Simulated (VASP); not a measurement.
Wanted: the native input for a VASP 6.6.1 run.

| Property | Result |
| --- | --- |
| Task | relaxation of cell and atoms |
| Functional | PBE |
| Potentials or basis | VASP PAW PBE potentials, release 64 (Nb_sv, Ag, Cl) |
| Cutoff | 600 eV |
| k mesh | 4 × 4 × 4 |
| Occupations | gaussian, width 0.1 eV |
| Spin | no spin polarisation |
| Dipole correction | no |
| Further INCAR settings | ALGO = Normal; EDIFF = 1e-06; IBRION = 2; EDIFFG = -0.04; NSW = 90; ISIF = 3 |

The structure of NbAgCl3 lies in POSCAR:

```
NbAgCl3
1.0
    4.7506209097      0.0000000000      0.0000000000
    0.0000000000      4.7506209097      0.0000000000
    0.0000000000      0.0000000000      4.7506209097
Nb Ag Cl
1 1 3
Direct
    0.0000000000      0.0000000000      0.0000000000
    0.5000000000      0.5000000000      0.5000000000
    0.0000000000      0.5000000000      0.5000000000
    0.5000000000      0.0000000000      0.5000000000
    0.5000000000      0.5000000000      0.0000000000
```

These files were run (other wordings do the same):

INCAR

```
SYSTEM = NbAgCl3
  PREC = Accurate
  ENCUT = 600
  EDIFF = 1E-6
  ISMEAR = 0
  SIGMA = 0.1
  LREAL = .FALSE.
  LASPH = .TRUE.
  NELM = 80
  ALGO = Normal
  ISIF = 3
  LWAVE = .FALSE.
  LCHARG = .FALSE.
  GGA = PE
  IBRION = 2
  NSW = 90
  EDIFFG = -0.04
```

KPOINTS

```
regular mesh
0
G
  4 4 4
  0 0 0
```

Potentials or basis: VASP PAW PBE potentials, release 64 (Nb_sv, Ag, Cl).

Command:

```sh
$ cat potpaw_PBE.64/Nb_sv/POTCAR potpaw_PBE.64/Ag/POTCAR potpaw_PBE.64/Cl/POTCAR > POTCAR
$ mpirun -np 1 vasp_std > vasp.out
```

It gave:

```json
{"Relaxed volume": "24.67 Å³/atom", "Relaxed cell": "a = 4.978 Å, b = 4.978 Å, c = 4.978 Å, α = 90.00°, β = 90.00°, γ = 90.00°", "Space group after relaxing (to 0.1 Å)": "Pm-3m (No. 221)", "Energy gained by relaxing": "75.6 meV/atom", "Ionic steps": "3", "Pressure after relaxing": "0.0 GPa"}
```

Caveat: the volume moved by over 15 % at a fixed basis, so the end points are rough; the highest band isn't always empty, so the run may have too few bands.

Wall time 3.8 min on 1 thread of Intel Xeon 8259CL (shared host), peak memory 0.27 GiB.

Follow-up:

There is a warning in the output of the VASP run above:

```
Your highest band is occupied at some k-points! Unless you are
performing a calculation for an insulator or semiconductor, without
unoccupied bands, you have included TOO FEW BANDS!! Please increase
the parameter NBANDS in file INCAR to ensure that the highest band
is unoccupied at all k-points. It is always recommended to include
a few unoccupied bands to accelerate the convergence of
molecular-dynamics runs (even for insulators or semiconductors),
since the presence of unoccupied bands improves wavefunction
prediction and helps to suppress 'band-crossings'.
```

With 27 bands the highest one wasn't always empty. A run without an empty band can't tell whether further states should be occupied, and if they should, its results are off.

The run was repeated with this line in the INCAR, and nothing else changed:

```
NBANDS = 38
```

The warning no longer appears.

|  | first run | second run |
| --- | --- | --- |
| relaxed volume per atom (Å³) | 24.67 | 24.68 |
| relaxed length of the first cell vector (Å) | 4.978 | 4.978 |

Here the values hardly move, which could only be known by checking.

Both runs used VASP 6.6.1, the later one in a build with local bug fixes. The second took 95 s on one core of an Intel Xeon Platinum 8259CL, on a shared host.
